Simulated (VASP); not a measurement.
# Si2Bi2Te (I4/mmm) in VASP: notebook

Runs on Si2Bi2Te. Level: PBE. Tasks: relaxation of cell and atoms, single point.

Program: VASP 6.6.1. These are calculated values, not measurements. Logs are shortened: lines on timing, memory, paths and dates and some standing lists are left out, and cuts for length are marked.

## Step 1: The cell of the first run

It takes space group I4/mmm (No. 139, tetragonal). Conventional cell: a = 6.692 Å, b = 6.692 Å, c = 6.887 Å, α = 90.00°, β = 90.00°, γ = 90.00°. Si (site symmetry 4mm) has 1 Te at 2.07 Å within 2.7 Å. Bi (site symmetry mmm) has 2 Te at 3.35 Å and 2 Bi at 3.44 Å and 8 Si at 3.62 to 3.94 Å within 4.4 Å. Within 2.7 Å of Te (site symmetry 4/mmm) lie 2 Si at 2.07 Å.

## Step 2: Relaxation of cell and atoms, PBE

File INCAR:

```
SYSTEM = Si2Bi2Te
ALGO = Normal
EDIFF = 1E-6
EDIFFG = -0.04
ENCUT = 600
GGA = PE
IBRION = 2
ISIF = 3
ISMEAR = 0
LASPH = .True.
LCHARG = .False.
LREAL = .False.
LWAVE = .False.
NELM = 80
NSW = 90
PREC = Accurate
SIGMA = 0.1
```

File KPOINTS:

```
k-points
0
Gamma
  4 4 4
  0 0 0
```

File POSCAR:

```
Si2Bi2Te
1.0
   -3.3460790900      3.3460790900      3.4433603300
    3.3460790900     -3.3460790900      3.4433603300
    3.3460790900      3.3460790900     -3.4433603300
Si Bi Te
2 2 1
Direct
    0.8010768000      0.8010768000      0.0000000000
    0.1989232000      0.1989232000      0.0000000000
    0.5000000000      0.0000000000      0.5000000000
    0.0000000000      0.5000000000      0.5000000000
    0.5000000000      0.5000000000      0.0000000000
```

Potentials or basis: VASP PAW PBE potentials, release 64 (Si, Bi_d, Te).

Launch:

```
> cat potpaw_PBE.64/Si/POTCAR potpaw_PBE.64/Bi_d/POTCAR potpaw_PBE.64/Te/POTCAR > POTCAR
> mpirun -np 1 vasp_std > vasp.out
```

OUTCAR:

```text
SYSTEM = Si2Bi2Te
   EDIFF = 1E-6
   EDIFFG = -0.04
   ENCUT = 600
   GGA = PE
   IBRION = 2
   ISIF = 3
   ISMEAR = 0
   LASPH = .True.
   LREAL = .False.
   NELM = 80
   NSW = 90
   PREC = Accurate

 ion  position               nearest neighbor table
   1  0.801  0.801  0.000-   5 2.07   2 2.74
   2  0.199  0.199  0.000-   5 2.07   1 2.74
   3  0.500  0.000  0.500-   5 3.35   5 3.35   4 3.44   4 3.44
   4  0.000  0.500  0.500-   5 3.35   5 3.35   3 3.44   3 3.44
   5  0.500  0.500  0.000-   1 2.07   2 2.07   3 3.35   4 3.35   3 3.35   4 3.35

  LATTYP: Found a body centered tetragonal cell.
 ALAT       =     6.6921581800
 C/A-ratio  =     1.0290732040

  Lattice vectors:

 A1 = (  -3.3460790900,   3.3460790900,   3.4433603300)
 A2 = (   3.3460790900,  -3.3460790900,   3.4433603300)
 A3 = (   3.3460790900,   3.3460790900,  -3.4433603300)

Analysis of symmetry for initial positions (statically):
=====================================================================
 Subroutine PRICEL returns:
 Original cell was already a primitive cell.

 Routine SETGRP: Setting up the symmetry group for a
 body centered tetragonal supercell.

 Subroutine GETGRP returns: Found 16 space group operations
 (whereof 16 operations were pure point group operations)
 out of a pool of 16 trial point group operations.

The static configuration has the point symmetry D_4h.

Analysis of symmetry for dynamics (positions and initial velocities):
=====================================================================
 Subroutine PRICEL returns:
 Original cell was already a primitive cell.

 Routine SETGRP: Setting up the symmetry group for a
 body centered tetragonal supercell.

 Subroutine GETGRP returns: Found 16 space group operations
 (whereof 16 operations were pure point group operations)
 out of a pool of 16 trial point group operations.

The dynamic configuration has the point symmetry D_4h.

 Subroutine INISYM returns: Found 16 space group operations
 (whereof 16 operations are pure point group operations),
 and found     1 'primitive' translations

----------------------------------------------------------------------------------------

                                     Primitive cell

  volume of cell :     154.2108

[... 94 lines left out ...]
   NUPDOWN=      -1.0000    fix difference up-down
   EMIN   =  10.00;   EMAX   =-10.00  energy-range for DOS
   EFERMI =   0.00;   METHOD = LEGACY
   ISMEAR =     0;   SIGMA  =   0.10  broadening in eV -4-tet -1-fermi 0-gaus
   EFERMI_NEDOS =   21; number of points for ismear=-14 and -15
   IALGO  =     38    algorithm
   IMIX   =      4    mixing-type and parameters
     AMIX     =   0.40;   BMIX     =  1.00
     AMIX_MAG =   1.60;   BMIX_MAG =  1.00
  volume/ion in A,a.u.               =      30.84       208.13
  Fermi-wavevector in a.u.,A,eV,Ry     =   1.077757  2.036665 15.803979  1.161560
  Thomas-Fermi vector in A             =   2.213677
   LORBIT       =      0    0 simple, 1 ext, 2 COOP (PROOUT), +10 PAW based schemes
   GGA     = PE    functional components
   LHFCALC =     F    Hartree Fock is set to
   AEXX    =    0.0000 exact exchange contribution
   IVDW    =     0    specifies the selected vdW correction
   LEPSILON=     F    determine dielectric tensor
   LRPA    =     F    only Hartree local field effects (RPA)
 conjugate gradient relaxation of ions
 non-spin polarized calculation
 Gauss-broadening in eV      SIGMA  =   0.10
  energy-cutoff  :      600.00
  volume of cell :      154.21
 maximum number of plane-waves:      5170
 NGX is ok and might be reduce to    48
   NGX = 23   NGY = 23   NGZ = 23

--------------------------------------- Ionic step        1  -------------------------------------------

 number of electron      43.9999996 magnetization

 Free energy of the ion-electron system (eV)
  ---------------------------------------------------
  ext. energy  EPLUGINS =         0.00000000
  ---------------------------------------------------
  free energy    TOTEN  =       -13.68910712 eV

  energy without entropy =      -13.66883346  energy(sigma->0) =      -13.67897029

------------------------ aborting loop because EDIFF is reached ----------------------------------------

  FORCE on cell =-STRESS in cart. coord.  units (eV):
  Direction    XX          YY          ZZ          XY          YZ          ZX
  --------------------------------------------------------------------------------------
  -------------------------------------------------------------------------------------
  Total       -3.9029658     -3.9029658     41.0025959      0.0000000      0.0000000      0.0000000
  in kB      -40.5499625    -40.5499625    425.9975180      0.0000000      0.0000000      0.0000000
  external PRESSURE =     114.9658644 kB  Pullay stress =       0.0000000 kB
[... 98 lines left out ...]
  FREE ENERGIE OF THE ION-ELECTRON SYSTEM (eV)
  ---------------------------------------------------
  free  energy   TOTEN  =       -18.4394175329 eV

  energy  without entropy=      -18.4277285045  energy(sigma->0) =      -18.43357302

 E-fermi :   4.6702     XC(G=0):  -8.7372

 val. band max:        4.5327344297   @ k =   0.2500   0.2500   0.2500
 cond. band min:       4.7065300348   @ k =   0.5000   0.5000  -0.0000
 fundamental gap:      0.1737956051
 Fermi energy:         4.6701910135

 k-point     1 :       0.0000    0.0000    0.0000
  band No.  band energies     occupation
      1     -18.4567      2.00000
      2     -18.4449      2.00000
      3     -18.4426      2.00000
      4     -18.4329      2.00000
      5     -18.4269      2.00000
      6     -18.4269      2.00000
[... 366 lines left out ...]
     25       6.2684      0.00000
     26       7.7100      0.00000

[... ionic steps 4 to 7 ...]

--------------------------------------- Ionic step        8  -------------------------------------------

 number of electron      43.9999999 magnetization

------------------------ aborting loop because EDIFF is reached ----------------------------------------
[... 73 lines left out ...]
--------------------------------------- Ionic step       10  -------------------------------------------

 number of electron      44.0000000 magnetization

 Free energy of the ion-electron system (eV)
  ---------------------------------------------------
  ext. energy  EPLUGINS =         0.00000000
  ---------------------------------------------------
  free energy    TOTEN  =       -19.10748089 eV

  energy without entropy =      -19.09378093  energy(sigma->0) =      -19.10063091

 E-fermi :   6.0792     XC(G=0):  -9.3313

 val. band max:        5.8872948846   @ k =   0.2500   0.2500   0.2500
 cond. band min:       6.1374759044   @ k =   0.5000   0.2500  -0.0000
 fundamental gap:      0.2501810197
 Fermi energy:         6.0791933141

 k-point     1 :       0.0000    0.0000    0.0000
  band No.  band energies     occupation
      1     -17.0641      2.00000
      2     -17.0401      2.00000
      3     -17.0346      2.00000
      4     -17.0129      2.00000
      5     -17.0079      2.00000
      6     -17.0079      2.00000
[... 398 lines left out ...]
  FREE ENERGIE OF THE ION-ELECTRON SYSTEM (eV)
  ---------------------------------------------------
  free  energy   TOTEN  =       -19.1074808937 eV

  energy  without entropy=      -19.0937809297  energy(sigma->0) =      -19.10063091

 reached required accuracy - stopping structural energy minimisation
```

Run time: 6.5 min. Hardware: 1 thread of Intel Xeon Platinum 8259CL at 2.50GHz (Skylake/Cascade Lake), shared host; peak memory 0.38 GiB.

What came out:

- Free energy: -19.1075 eV
- Relaxed volume: 30.13 Å³/atom
- Relaxed cell: a = 5.881 Å, b = 5.881 Å, c = 5.881 Å, α = 116.40°, β = 116.40°, γ = 96.35°
- Space group after relaxing (to 0.05 Å): I4/mmm (No. 139)
- Energy gained by relaxing: 1083.7 meV/atom
- Ionic steps: 10
- Pressure after relaxing: 0.0 GPa

Forces on the atoms (eV/Å):
```
Si   0.000  0.000  0.003
Si   0.000  0.000 -0.003
Bi   0.000  0.000  0.000
Bi   0.000  0.000  0.000
Te   0.000  0.000  0.000
```

The path:
| step | energy change (eV) | largest force (eV/Å) | pressure (GPa) | volume (Å³) |
| --- | --- | --- | --- | --- |
| 1 | 0.0000 | 10.4826 | 11.50 | 154.21 |
| 2 | -4.1186 | 0.5201 | -5.65 | 199.31 |
| 3 | -4.7503 | 1.3184 | -5.67 | 177.54 |
| 4 | -4.7641 | 1.4237 | -5.51 | 176.55 |
| 5 | -4.7657 | 1.7559 | -4.95 | 173.85 |
| 6 | -4.7705 | 1.6846 | -5.04 | 174.39 |
| 7 | -5.4044 | 0.2726 | -0.59 | 152.92 |
| 8 | -5.4118 | 0.0112 | 0.09 | 150.78 |
| 9 | -5.4178 | 0.0026 | 0.00 | 150.69 |
| 10 | -5.4184 | 0.0029 | -0.04 | 150.65 |

Final structure:
```
Si Bi Te
1.0
    -3.09896    3.09896    3.92176
     3.09896   -3.09896    3.92176
     3.09896    3.09896   -3.92176
Si Bi Te
2 2 1
Direct
  0.85642 0.85642 0.00000
  0.14358 0.14358 0.00000
  0.50000 0.00000 0.50000
  0.00000 0.50000 0.50000
  0.50000 0.50000 0.00000
```

Caveat: the bands computed are all filled at some k points, so no gap is given; spin-orbit coupling is left out, which moves the levels of the heavy elements.

## Step 3: Single point, PBE

This run uses another cell than the first one, of 29.95 Å³/atom, 0.971 times its volume.

File INCAR:

```
SYSTEM = Si2Bi2Te
PREC     = Accurate       ! precision mode
ENCUT    = 520            ! plane-wave cutoff, eV
EDIFF    = 1E-6           ! SCF threshold, eV
ISMEAR   = 0              ! smearing method
SIGMA    = 0.1            ! smearing width, eV
LREAL    = .False.        ! projectors in reciprocal space
LASPH    = .True.         ! aspherical terms in the spheres
NELM     = 80             ! most SCF steps
ALGO     = Normal         ! electronic algorithm
ISIF     = 2              ! what is computed and relaxed
LWAVE    = .False.        ! write WAVECAR
LCHARG   = .True.         ! write CHGCAR
GGA      = PE             ! functional
LELF     = .True.         ! ELF
LVHAR    = .True.       
NBANDS   = 30             ! bands
```

File KPOINTS:

```
regular mesh
0
Gamma
  8 8 8
  0 0 0
```

File POSCAR:

```
Si2Bi2Te
1.0
   -3.0637727461      3.0637727461      3.9884915855
    3.0637727461     -3.0637727461      3.9884915855
    3.0637727461      3.0637727461     -3.9884915855
Si Bi Te
2 2 1
Direct
    0.8567865037      0.8567865037      0.0000000000
    0.1432134963      0.1432134963      0.0000000000
    0.5000000000      0.0000000000      0.5000000000
    0.0000000000      0.5000000000      0.5000000000
    0.5000000000      0.5000000000      0.0000000000
```

Potentials or basis: VASP PAW PBE potentials, release 64 (Si, Bi_d, Te).

Launch:

```
> cat potpaw_PBE.64/Si/POTCAR potpaw_PBE.64/Bi_d/POTCAR potpaw_PBE.64/Te/POTCAR > POTCAR
> mpirun -np 1 vasp_std > vasp.out
```

Wall time 3.9 min (1 thread of Intel Xeon Platinum 8259CL at 2.50GHz (Skylake/Cascade Lake), shared host); peak memory 0.47 GiB.

It converged, with:

```yaml
Free_energy: -19.0098 eV
Pressure: 0.0 GPa
Largest_force: 0.006 eV/Å
Band_gap_on_the_k_mesh: zero (band 22 reaches 6.86 eV, above the bottom of band 23 at 5.51 eV)
```

Forces in eV/Å, atoms in the order of the input:
```
Si   0.000  0.000 -0.006
Si   0.000  0.000  0.006
Bi   0.000  0.000  0.000
Bi   0.000  0.000  0.000
Te   0.000  0.000  0.000
```

Levels at points of the mesh, in eV from the Fermi level:
| k point | band 18 | band 19 | band 20 | band 21 | band 22 | band 23 | band 24 | band 25 | band 26 | band 27 |
| --- | --- | --- | --- | --- | --- | --- | --- | --- | --- | --- |
| (0.00, 0.00, 0.00) | -3.21 | -3.21 | -2.14 | -2.01 | -1.38 | -0.44 | -0.44 | 2.38 | 3.01 | 3.41 |
| (0.50, 0.00, 0.00) | -3.74 | -2.25 | -1.53 | -1.20 | -0.50 | 0.61 | 0.77 | 0.99 | 2.59 | 3.04 |
| (0.50, 0.50, 0.00) | -1.87 | -1.21 | -1.10 | -0.63 | -0.62 | -0.58 | -0.12 | 0.14 | 0.21 | 0.47 |
| (0.50, 0.50, 0.50) | -2.58 | -2.58 | -1.29 | -0.73 | -0.60 | 1.31 | 1.31 | 1.60 | 3.84 | 3.85 |

Caveat: spin-orbit coupling is left out, which moves the levels of the heavy elements.

## Step 4: Single point, PBE

This run uses another cell than the first one, of 29.89 Å³/atom, 0.969 times its volume.

File INCAR:

```
SYSTEM = Si2Bi2Te
PREC = Accurate
ENCUT = 520
EDIFF = 1E-6
ISMEAR = 0
SIGMA = 0.1
LREAL = .False.
LASPH = .True.
NELM = 60
ALGO = Normal
ISIF = 2
LWAVE = .False.
LCHARG = .False.
GGA = PE
NBANDS = 30
```

File KPOINTS:

```
Automatic mesh
0
Gamma
  10 10 10
  0 0 0
```

File POSCAR:

```
Si2Bi2Te
1.0
   -3.0723095441      3.0723095441      3.9586604128
    3.0723095441     -3.0723095441      3.9586604128
    3.0723095441      3.0723095441     -3.9586604128
Si Bi Te
2 2 1
Direct
    0.8561057451      0.8561057451      0.0000000000
    0.1438942549      0.1438942549      0.0000000000
    0.5000000000      0.0000000000      0.5000000000
    0.0000000000      0.5000000000      0.5000000000
    0.5000000000      0.5000000000      0.0000000000
```

Launch:

```
> cat potpaw_PBE.64/Si/POTCAR potpaw_PBE.64/Bi_d/POTCAR potpaw_PBE.64/Te/POTCAR > POTCAR
> mpirun -np 1 vasp_std > vasp.out
```

Wall time 6.6 min (1 thread of Intel Xeon Platinum 8259CL at 2.50GHz (Skylake/Cascade Lake), shared host); peak memory 0.6 GiB.

Results (log left out):

| Item | Value |
| --- | --- |
| Free energy | -19.0184 eV |
| Pressure | 0.0 GPa |
| Largest force | 0.004 eV/Å |
| Band gap on the k mesh | zero (band 22 reaches 7.15 eV, above the bottom of band 23 at 5.51 eV) |

Forces in eV/Å, atoms in the order of the input:
```
Si   0.000  0.000  0.004
Si   0.000  0.000 -0.004
Bi   0.000  0.000  0.000
Bi   0.000  0.000  0.000
Te   0.000  0.000  0.000
```

Levels at points of the mesh, in eV from the Fermi level:
```csv
k point,band 18,band 19,band 20,band 21,band 22,band 23,band 24,band 25,band 26,band 27
"(0.00, 0.00, 0.00)",-3.21,-3.21,-2.06,-2.04,-1.33,-0.45,-0.45,2.36,3.05,3.34
"(0.50, 0.00, 0.00)",-3.73,-2.27,-1.55,-1.20,-0.50,0.58,0.74,1.02,2.73,3.03
"(0.50, 0.50, 0.00)",-1.91,-1.19,-1.02,-0.64,-0.62,-0.60,-0.13,0.14,0.21,0.55
"(0.50, 0.50, 0.50)",-2.55,-2.55,-1.36,-0.70,-0.53,1.29,1.29,1.68,3.85,3.85
```

Caveat: spin-orbit coupling is left out, which moves the levels of the heavy elements.

## Step 5: Summary

| task | cell | k mesh | cutoff (eV) | gap on the mesh (eV) | pressure (GPa) |
| --- | --- | --- | --- | --- | --- |
| relaxation of cell and atoms | relaxed from a = 5.852 Å, angles 110.3, 110.3, 107.9°, 5 atoms | 4 × 4 × 4 | 600 | - | 0.0 |
| single point | a = 5.889 Å, angles 117.3, 117.3, 94.7°, 5 atoms | 8 × 8 × 8 | 520 | none | 0.0 |
| single point | a = 5.878 Å, angles 117.0, 117.0, 95.3°, 5 atoms | 10 × 10 × 10 | 520 | none | 0.0 |

Alike in all rows: level PBE; potentials or basis VASP PAW PBE potentials, release 64 (Si, Bi_d, Te); no spin polarisation; smearing gaussian 0.1 eV.

Caveats: spin-orbit coupling is left out, which moves the levels of the heavy elements; the bands computed are all filled at some k points, so no gap is given (some runs).

Absolute energies hang on the potentials; compare differences alone.

Follow-up:

The output of one of the VASP runs behind these results (Si2Bi2Te, PBE, 4×4×4 mesh) holds a warning:

```
Your highest band is occupied at some k-points! Unless you are
performing a calculation for an insulator or semiconductor, without
unoccupied bands, you have included TOO FEW BANDS!! Please increase
the parameter NBANDS in file INCAR to ensure that the highest band
is unoccupied at all k-points. It is always recommended to include
a few unoccupied bands to accelerate the convergence of
molecular-dynamics runs (even for insulators or semiconductors),
since the presence of unoccupied bands improves wavefunction
prediction and helps to suppress 'band-crossings'.
```

With 26 bands the highest one wasn't always empty. A run without an empty band can't tell whether further states should be occupied, and if they should, its results are off.

So the calculation was run again with this line in the INCAR, all else as before:

```
NBANDS = 37
```

The warning no longer appears.

|  | first run | second run |
| --- | --- | --- |
| energy per atom, σ → 0 (eV) | -3.8201 | -3.8201 |
| relaxed volume per atom (Å³) | 30.13 | 30.13 |
| relaxed length of the first cell vector (Å) | 5.881 | 5.881 |

Here the values hardly move, which could only be known by checking.

Both runs used VASP 6.6.1, the later one in a build with local bug fixes. The second took 8.8 min on one core of an Intel Xeon 6975P-C, on a shared host.
